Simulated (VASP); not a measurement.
Input of a VASP 6.6.1 run:

File POSCAR:

```
CuCl
1.0
    1.9171589926      1.1068722605      3.0685595079
   -1.9171589926      1.1068722605      3.0685595079
    0.0000000000     -2.2137445209      3.0685595079
Cu Cl
1 1
Direct
    0.9872940000      0.9872940000      0.9872940000
    0.2457060000      0.2457060000      0.2457060000
```

The input INCAR.step1:

```
  PREC = Accurate
  ENCUT = 450
  EDIFF = 1E-8
  ISMEAR = 0
  SIGMA = 0.01
  LREAL = F
  LASPH = T
  NELM = 100
  ALGO = Fast
  LWAVE = T
  LCHARG = F
  GGA = PS
```

File INCAR.step2:

```
  PREC = Accurate
  ENCUT = 450
  EDIFF = 1E-8
  ISMEAR = 0
  SIGMA = 0.01
  LREAL = F
  LASPH = T
  NELM = 1
  ALGO = Exact
  LWAVE = T
  LCHARG = F
  GGA = PS
  NBANDS = 155
  LOPTICS = T
  ISTART = 1
```

The input INCAR.step3:

```
  PREC = Accurate
  ENCUT = 450
  EDIFF = 1E-8
  ISMEAR = 0
  SIGMA = 0.01
  LREAL = F
  LASPH = T
  ALGO = EVGW0
  LWAVE = F
  LCHARG = F
  GGA = PS
  NELMGW = 4
  NBANDS = 155
  ENCUTGW = 200
  NOMEGA = 64
  PRECFOCK = Fast
  ISTART = 1
  NBANDSGW = 17
```

KPOINTS

```
regular mesh
0
Gamma
  5 5 5
```

Potentials or basis: VASP PAW PBE potentials, release 64 (Cu_GW, Cl_GW).

Command:

```sh
$ cat potpaw_PBE.64/Cu_GW/POTCAR potpaw_PBE.64/Cl_GW/POTCAR > POTCAR
$ cp INCAR.step1 INCAR
$ mpirun -np 1 vasp_std > vasp.out
$ cp INCAR.step2 INCAR
$ mpirun -np 1 vasp_std > vasp.out
$ cp INCAR.step3 INCAR
$ mpirun -np 1 vasp_std > vasp.out
```

Predict the quasiparticle gap.

1.97 eV.

Estimate the least direct quasiparticle gap.

1.97 eV.

Predict the band gap on the k mesh, mean-field level.

0.43 eV, direct.

Quasiparticle gap after each update of the energies (eV): 1.58, 1.86, 1.94, 1.97

Caveat: screening cutoff and mesh are small and nothing is extrapolated, so the quasiparticle values aren't converged.

The VASP run behind this (2 atoms in its input) needed 43 min on one MPI rank of Intel Xeon Platinum 8488C (Sapphire Rapids). The host was shared with other jobs, which can slow a run.

Refining the calculation:

The output of the VASP run above holds a warning:

```
Automatic setting of frequency mesh for GW failed. Frequency mesh
properly not suitable for determining QP energies. Consider
increasing number of kpoints.
```

The frequency grid, with NOMEGA = 64 and OMEGAMAX left to VASP, is too coarse for a Kohn–Sham gap of 0.43 eV. The warning speaks of k-points, but it appears when OMEGAMAX/NOMEGA is more than about half the Kohn–Sham gap, and a denser frequency grid ends it on the same k mesh.

The run was repeated with these lines in the INCAR, and nothing else changed:

```
NOMEGA = 160
OMEGAMAX = 30
```

The warning no longer appears. A third run, with NOMEGA = 256, tests whether that is enough.

|  | first run | second run | third run |
| --- | --- | --- | --- |
| quasiparticle gap (eV) | 1.97 | 1.92 | 1.85 |

The gap is not yet settled: the two finer grids differ by 0.07 eV. VASP's default broadening (CSHIFT) shrinks with the grid's spacing, so finer grids also sharpen the poles, and the three values, 1.85 to 1.97 eV, show the uncertainty from this source. The k mesh, the bands and the response cutoff are unchanged, so this says nothing about their convergence.

All runs used VASP 6.6.1, the later ones in a build with local bug fixes that don't change this comparison. The second took 66 min on one core of an Intel Xeon Platinum 8259CL, on a shared host.
